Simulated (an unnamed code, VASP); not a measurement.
**Two plane-wave programs on YTiTe3**

```xyz
5
Lattice="5.3459 0.0000 0.0000 0.0000 5.3459 0.0000 0.0000 0.0000 5.3459" Properties=species:S:1:pos:R:3 pbc="T T T"
Y     2.6730    2.6730    2.6730
Ti    0.0000    0.0000    0.0000
Te    2.6730    0.0000    0.0000
Te    0.0000    2.6730    0.0000
Te    0.0000    0.0000    2.6730
```

Alike in both runs: task relaxation of cell and atoms; functional PBE; k mesh 4 × 4 × 4; occupations gaussian, width 0.1 eV; no spin polarisation.

|  | VASP | unnamed code |
| --- | --- | --- |
| version | VASP 6.6.1 | unnamed code |
| potentials or method | VASP PAW PBE potentials, release 64 (Y_sv, Ti_sv, Te), cutoff 600 eV | scalar-relativistic, plane waves, PAW |
| valence electrons in the cell | 41 | 71 |

|  | VASP | unnamed code | unnamed code less VASP |
| --- | --- | --- | --- |
| gap on the k mesh at the Fermi level, each at its own relaxed structure (eV) | none | none | - |
| relaxed volume (Å³/atom) | 30.32 | 30.56 | +0.238 |
| relaxed length of the cell vector where the two differ most in proportion (Å) | 5.332 | 5.346 | +0.0139 |

A gap of «none» marks a metal or a gap that the smearing closes. VASP's potentials hold 41 valence electrons a cell and the unnamed code's 71, so a difference there can come from the potentials and not from the codes.

Spin-orbit coupling is off throughout. Noted on VASP's run: too few bands were computed for a metal, which may touch its energy and stress.

Cost of the runs:

|  | VASP | unnamed code |
| --- | --- | --- |
| wall time | not given | 18 s |
| run on | 1 core | 1 thread |
| processor | Intel Xeon 6975P-C (Granite Rapids) | Arm Neoverse N1 |
| launch command | `mpirun -np 1 vasp_std > vasp.out` | `dft run input.yaml --threads 1 --pin off --max-ram 2048MiB --backend cpu --events-out ev --progress --plain --runs-dir out` |

Each time is that of a single run on a shared host, so it is rough. The unnamed code's time covers its whole relaxation, of 2 steps. The unnamed code was a development build. These times show the scale of the cost.

Follow-up:

There is a warning in the output of the VASP run above:

```
Your highest band is occupied at some k-points! Unless you are
performing a calculation for an insulator or semiconductor, without
unoccupied bands, you have included TOO FEW BANDS!! Please increase
the parameter NBANDS in file INCAR to ensure that the highest band
is unoccupied at all k-points. It is always recommended to include
a few unoccupied bands to accelerate the convergence of
molecular-dynamics runs (even for insulators or semiconductors),
since the presence of unoccupied bands improves wavefunction
prediction and helps to suppress 'band-crossings'.
```

With 24 bands the highest one wasn't always empty. A run without an empty band can't tell whether further states should be occupied, and if they should, its results are off.

The run was repeated with this line in the INCAR, and nothing else changed:

```
NBANDS = 34
```

The warning no longer appears.

|  | first run | second run |
| --- | --- | --- |
| energy per atom, σ → 0 (eV) | -5.1540 | -5.1564 |
| relaxed volume per atom (Å³) | 30.32 | 30.28 |
| relaxed length of the first cell vector (Å) | 5.332 | 5.330 |

With the change the energy per atom falls by 0.0024 eV. As far as this setting goes, the second run's values are the better ones. The other settings and the input cell are as before, and weren't tested.

Both runs used VASP 6.6.1, the later one in a build with local bug fixes that don't change this comparison.
